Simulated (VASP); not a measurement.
# MgBeS3 (P-3m1) in VASP: notebook, part 2 of 3

VASP 6.6.1. The steps go on from the part before.

### Step 4. Relaxation of cell and atoms, PBE

This run uses another cell than the first one, of 18.07 Å³/atom, 0.993 times its volume.

Contents of INCAR:

```
SYSTEM = MgBeS3
PREC = Accurate
ENCUT = 600
EDIFF = 1E-6
ISMEAR = 0
SIGMA = 0.2
LREAL = .False.
LASPH = .True.
NELM = 100
ALGO = Normal
ISIF = 3
LWAVE = .False.
LCHARG = .False.
GGA = PE
IBRION = 2
NSW = 36
EDIFFG = -0.08
```

Contents of KPOINTS:

```
regular mesh
0
Gamma
  5 5 1
  0 0 0
```

Contents of POSCAR:

```
MgBeS3
1.0
    3.6000000000      0.0000000000      0.0000000000
   -1.8000000000      3.1176914500      0.0000000000
    0.0000000000      0.0000000000     16.1000000000
Mg Be S
2 2 6
Direct
    0.3333333300      0.6666666700      0.8340000000
    0.6666666700      0.3333333300      0.1660000000
    0.3333333300      0.6666666700      0.3960000000
    0.6666666700      0.3333333300      0.6040000000
    0.0000000000      0.0000000000      0.0660000000
    0.0000000000      0.0000000000      0.9340000000
    0.3333333300      0.6666666700      0.2640000000
    0.6666666700      0.3333333300      0.7360000000
    0.0000000000      0.0000000000      0.4340000000
    0.0000000000      0.0000000000      0.5660000000
```

Potentials or basis: VASP PAW PBE potentials, release 64 (Mg, Be, S).

The run is started by

```console
cat potpaw_PBE.64/Mg/POTCAR potpaw_PBE.64/Be/POTCAR potpaw_PBE.64/S/POTCAR > POTCAR
mpirun -np 1 vasp_std > vasp.out
```

OUTCAR:

```text
SYSTEM = MgBeS3
   PREC = Accurate
   ENCUT = 600
   EDIFF = 1E-6
   ISMEAR = 0
   LREAL = .False.
   LASPH = .True.
   NELM = 100
   ISIF = 3
   GGA = PE
   IBRION = 2
   NSW = 36
   EDIFFG = -0.08

 ion  position               nearest neighbor table
   1  0.333  0.667  0.834-   8 2.61   8 2.61   8 2.61   6 2.63   6 2.63   6 2.63
   2  0.667  0.333  0.166-   7 2.61   7 2.61   7 2.61   5 2.63   5 2.63   5 2.63
   3  0.333  0.667  0.396-   7 2.13   9 2.17   9 2.17   9 2.17
   4  0.667  0.333  0.604-   8 2.13  10 2.17  10 2.17  10 2.17
   5  0.000  0.000  0.066-   6 2.13   2 2.63   2 2.63   2 2.63
   6  0.000  0.000  0.934-   5 2.13   1 2.63   1 2.63   1 2.63
   7  0.333  0.667  0.264-   3 2.13   2 2.61   2 2.61   2 2.61
   8  0.667  0.333  0.736-   4 2.13   1 2.61   1 2.61   1 2.61
   9  0.000  0.000  0.434-  10 2.13   3 2.17   3 2.17   3 2.17
  10  0.000  0.000  0.566-   9 2.13   4 2.17   4 2.17   4 2.17

  LATTYP: Found a hexagonal cell.
 ALAT       =     3.6000000000
 C/A-ratio  =     4.4722222222

  Lattice vectors:

 A1 = (   3.6000000000,   0.0000000000,   0.0000000000)
 A2 = (  -1.8000000000,   3.1176914500,   0.0000000000)
 A3 = (   0.0000000000,   0.0000000000,  16.1000000000)

Analysis of symmetry for initial positions (statically):
=====================================================================
 Subroutine PRICEL returns:
 Original cell was already a primitive cell.

 Routine SETGRP: Setting up the symmetry group for a
 hexagonal supercell.

 Subroutine GETGRP returns: Found 12 space group operations
 (whereof 12 operations were pure point group operations)
 out of a pool of 24 trial point group operations.

The static configuration has the point symmetry D_3d.

Analysis of symmetry for dynamics (positions and initial velocities):
=====================================================================
 Subroutine PRICEL returns:
 Original cell was already a primitive cell.

 Routine SETGRP: Setting up the symmetry group for a
 hexagonal supercell.

[... 141 lines left out ...]

 number of electron      44.0000004 magnetization

 Free energy of the ion-electron system (eV)
  ---------------------------------------------------
  ext. energy  EPLUGINS =         0.00000000
  ---------------------------------------------------
  free energy    TOTEN  =       -41.86275738 eV

  energy without entropy =      -41.79703499  energy(sigma->0) =      -41.82989619

------------------------ aborting loop because EDIFF is reached ----------------------------------------

  FORCE on cell =-STRESS in cart. coord.  units (eV):
  Direction    XX          YY          ZZ          XY          YZ          ZX
  --------------------------------------------------------------------------------------
  -------------------------------------------------------------------------------------
  Total        3.6693983      3.6693983    -12.8566511     -0.0000000      0.0000000      0.0000000
  in kB       32.5344848     32.5344848   -113.9926714     -0.0000000      0.0000000      0.0000000
  external PRESSURE =     -16.3079006 kB  Pullay stress =       0.0000000 kB
[... 113 lines left out ...]
  FREE ENERGIE OF THE ION-ELECTRON SYSTEM (eV)
  ---------------------------------------------------
  free  energy   TOTEN  =       -42.6048238260 eV

  energy  without entropy=      -42.5672822000  energy(sigma->0) =      -42.58605301

[... ionic steps 4 to 12 ...]

--------------------------------------- Ionic step       13  -------------------------------------------

 number of electron      44.0000005 magnetization

------------------------ aborting loop because EDIFF is reached ----------------------------------------
[... 39 lines left out ...]
--------------------------------------- Ionic step       14  -------------------------------------------

 number of electron      44.0000005 magnetization

 E-fermi :   4.4940     XC(G=0):  -9.2423

 val. band max:        4.3923065435   @ k =   0.0000   0.0000   0.0000
 cond. band min:       4.6521916588   @ k =   0.0000   0.0000   0.0000
 fundamental gap:      0.2598851153
 Fermi energy:         4.4940042621

 k-point     1 :       0.0000    0.0000    0.0000
  band No.  band energies     occupation
      1     -12.1062      2.00000
      2     -10.4855      2.00000
      3      -9.5310      2.00000
      4      -8.3302      2.00000
      5      -8.2761      2.00000
      6      -6.7183      2.00000
[... 187 lines left out ...]
--------------------------------------- Ionic step       15  -------------------------------------------

 number of electron      44.0000004 magnetization

 Free energy of the ion-electron system (eV)
  ---------------------------------------------------
  ext. energy  EPLUGINS =         0.00000000
  ---------------------------------------------------
  free energy    TOTEN  =       -43.11506578 eV

  energy without entropy =      -43.07973011  energy(sigma->0) =      -43.09739794

 E-fermi :   4.5176     XC(G=0):  -9.2515

 val. band max:        4.4245382543   @ k =   0.0000   0.0000   0.0000
 cond. band min:       4.6724142543   @ k =   0.0000   0.0000   0.0000
 fundamental gap:      0.2478760000
 Fermi energy:         4.5175909744

 k-point     1 :       0.0000    0.0000    0.0000
  band No.  band energies     occupation
      1     -12.0617      2.00000
      2     -10.5304      2.00000
      3      -9.5132      2.00000
      4      -8.3268      2.00000
      5      -8.2629      2.00000
      6      -6.6943      2.00000
[... 181 lines left out ...]
  FREE ENERGIE OF THE ION-ELECTRON SYSTEM (eV)
  ---------------------------------------------------
  free  energy   TOTEN  =       -43.1150657780 eV

  energy  without entropy=      -43.0797301090  energy(sigma->0) =      -43.09739794

 reached required accuracy - stopping structural energy minimisation
```

It took 4.3 min on 1 thread of Intel Xeon 6975P-C (Granite Rapids), shared host; peak memory 0.37 GiB.

What came out:

- Free energy: -43.1151 eV
- Relaxed volume: 18.23 Å³/atom
- Relaxed cell: a = 3.753 Å, b = 3.753 Å, c = 14.950 Å, α = 90.00°, β = 90.00°, γ = 120.00°
- Space group after relaxing (to 0.05 Å): P-3m1 (No. 164)
- Energy gained by relaxing: 125.2 meV/atom
- Ionic steps: 15
- Pressure after relaxing: 0.0 GPa
- Largest force after relaxing: 0.055 eV/Å
- Band gap on the k mesh: 0.25 eV, direct

Forces on the atoms (eV/Å):
```
Mg   0.000  0.000 -0.052
Mg   0.000  0.000  0.052
Be   0.000  0.000  0.002
Be   0.000  0.000 -0.002
S    0.000  0.000  0.055
S    0.000  0.000 -0.055
S    0.000  0.000 -0.024
S    0.000  0.000  0.024
S    0.000  0.000 -0.044
S    0.000  0.000  0.044
```

Stress tensor (GPa, compression positive):
```
-0.09  0.00  0.00
 0.00 -0.09  0.00
 0.00  0.00  0.24
```

The path:
```csv
step,energy change (eV),largest force (eV/Å),pressure (GPa),volume (Å³)
1,0.0000,1.7824,-1.63,180.70
2,-0.7374,1.9583,2.53,175.55
3,-0.7421,1.7643,2.14,175.89
4,-1.0258,0.9575,0.34,180.02
5,-1.0297,0.9131,0.14,180.65
6,-1.1232,0.4377,-0.40,182.16
7,-1.1340,0.6288,-0.59,182.89
8,-1.1832,0.4400,0.40,181.74
9,-1.1840,0.5535,0.55,181.58
10,-1.2238,0.2310,0.32,181.89
11,-1.2450,0.1505,0.14,182.26
12,-1.2461,0.2338,0.09,182.37
13,-1.2512,0.1227,-0.12,182.67
14,-1.2514,0.0927,-0.18,182.75
15,-1.2523,0.0546,0.02,182.33
```

Final structure:
```
Mg Be S
1.0
     3.75273    0.00000    0.00000
    -1.87636    3.24996    0.00000
     0.00000    0.00000   14.95005
Mg Be S
2 2 6
Direct
  0.33333 0.66667 0.84301
  0.66667 0.33333 0.15699
  0.33333 0.66667 0.37841
  0.66667 0.33333 0.62159
  0.00000 0.00000 0.06901
  0.00000 0.00000 0.93099
  0.33333 0.66667 0.24853
  0.66667 0.33333 0.75147
  0.00000 0.00000 0.42587
  0.00000 0.00000 0.57413
```

Levels at points of the mesh, in eV from the valence-band top:
```tsv
k point	band 20	band 21	band 22	band 23	band 24	band 25
(0.00, 0.00, 0.00)	-1.00	0.00	0.00	0.25	0.43	2.30
```

Caveat: the relaxation stopped at a loose force limit of 0.08 eV/Å, so its end isn't a converged minimum.

### Step 5. Single point, PBE

Contents of INCAR:

```
SYSTEM = MgBeS3
ALGO = Normal ; EDIFF = 1E-6
ENCUT = 600 ; GGA = PE
GGA_COMPAT = .FALSE. ; ISIF = 2
ISMEAR = 0 ; LASPH = .TRUE.
LCHARG = .FALSE. ; LREAL = .FALSE.
LWAVE = .FALSE. ; NBANDS = 41
NELM = 120 ; PREC = Accurate
SIGMA = 0.2
```

Contents of KPOINTS:

```
k-points
0
G
  5 5 1
  0 0 0
```

Contents of POSCAR:

```
MgBeS3
1.0
    3.7380052751      0.0000000000      0.0000000000
   -1.8690026375      3.2372075277      0.0000000000
    0.0000000000      0.0000000000     15.0433794636
Mg Be S
2 2 6
Direct
    0.3333333333      0.6666666667      0.8405723119
    0.6666666667      0.3333333333      0.1594276881
    0.3333333333      0.6666666667      0.3785359389
    0.6666666667      0.3333333333      0.6214640611
    0.0000000000      0.0000000000      0.0687205294
    0.0000000000      0.0000000000      0.9312794706
    0.3333333333      0.6666666667      0.2483475818
    0.6666666667      0.3333333333      0.7516524182
    0.0000000000      0.0000000000      0.4243053258
    0.0000000000      0.0000000000      0.5756946742
```

Potentials or basis: VASP PAW PBE potentials, release 64 (Mg_sv, Be, S).

The run is started by

```console
cat potpaw_PBE.64/Mg_sv/POTCAR potpaw_PBE.64/Be/POTCAR potpaw_PBE.64/S/POTCAR > POTCAR
mpirun -np 1 vasp_std > vasp.out
```

Wall time 98 s (1 thread of Intel Xeon Platinum 8259CL at 2.50GHz (Skylake/Cascade Lake), shared host); peak memory 0.32 GiB.

Results (log left out):

| Property | Result |
| --- | --- |
| Free energy | -43.1420 eV |
| Pressure | -0.1 GPa |
| Largest force | 0.110 eV/Å |
| Band gap on the k mesh | 0.10 eV, direct |

Forces in eV/Å, atoms in the order of the input:
```
Mg   0.000  0.000  0.044
Mg   0.000  0.000 -0.044
Be   0.000  0.000 -0.024
Be   0.000  0.000  0.024
S    0.000  0.000 -0.110
S    0.000  0.000  0.110
S    0.000  0.000  0.051
S    0.000  0.000 -0.051
S    0.000  0.000  0.069
S    0.000  0.000 -0.069
```

Stress tensor (GPa, compression positive):
```
 0.06  0.00  0.00
 0.00  0.06  0.00
 0.00  0.00 -0.46
```

Levels at points of the mesh, in eV from the valence-band top:
```csv
k point,band 27,band 28,band 29,band 30,band 31,band 32,band 33,band 34
"(0.00, 0.00, 0.00)",-1.02,-1.02,0.00,0.00,0.10,0.71,2.25,3.26
```

Caveat: the cutoff is under 1.25 times the usual one of these potentials, so pressure, stress and relaxed cells hold a basis-set (Pulay) error. A k mesh can miss the band edges.

(Continued in part 3 of 3.)

Follow-up:

A setting needs another look in one of the VASP runs behind these results (step 5: MgBeS3, PBE, 5×5×1 mesh, Mg_sv). ENCUT = 600 eV leaves little margin over the default cutoff (ENMAX) of the Mg_sv potential. An incomplete basis shows most in the stress, where it acts as a false pressure (Pulay stress), and so also in a relaxed cell. The usual choice for stresses is about 1.3 times the largest ENMAX.

So the calculation was run again with this line in the INCAR, all else as before:

```
ENCUT = 650
```

|  | first run | second run |
| --- | --- | --- |
| pressure (GPa) | -0.11 | -0.17 |
| gap on the k mesh (eV) | 0.10 | 0.10 |
| largest force on an atom, counting any that are held fixed (eV/Å) | 0.110 | 0.109 |

Here the changes are small in absolute terms, which could only be known by checking.

Both runs used VASP 6.6.1, the later one in a build with local bug fixes that don't change this comparison. The second took 63 s on one core of an Intel Xeon 6975P-C, on a shared host.
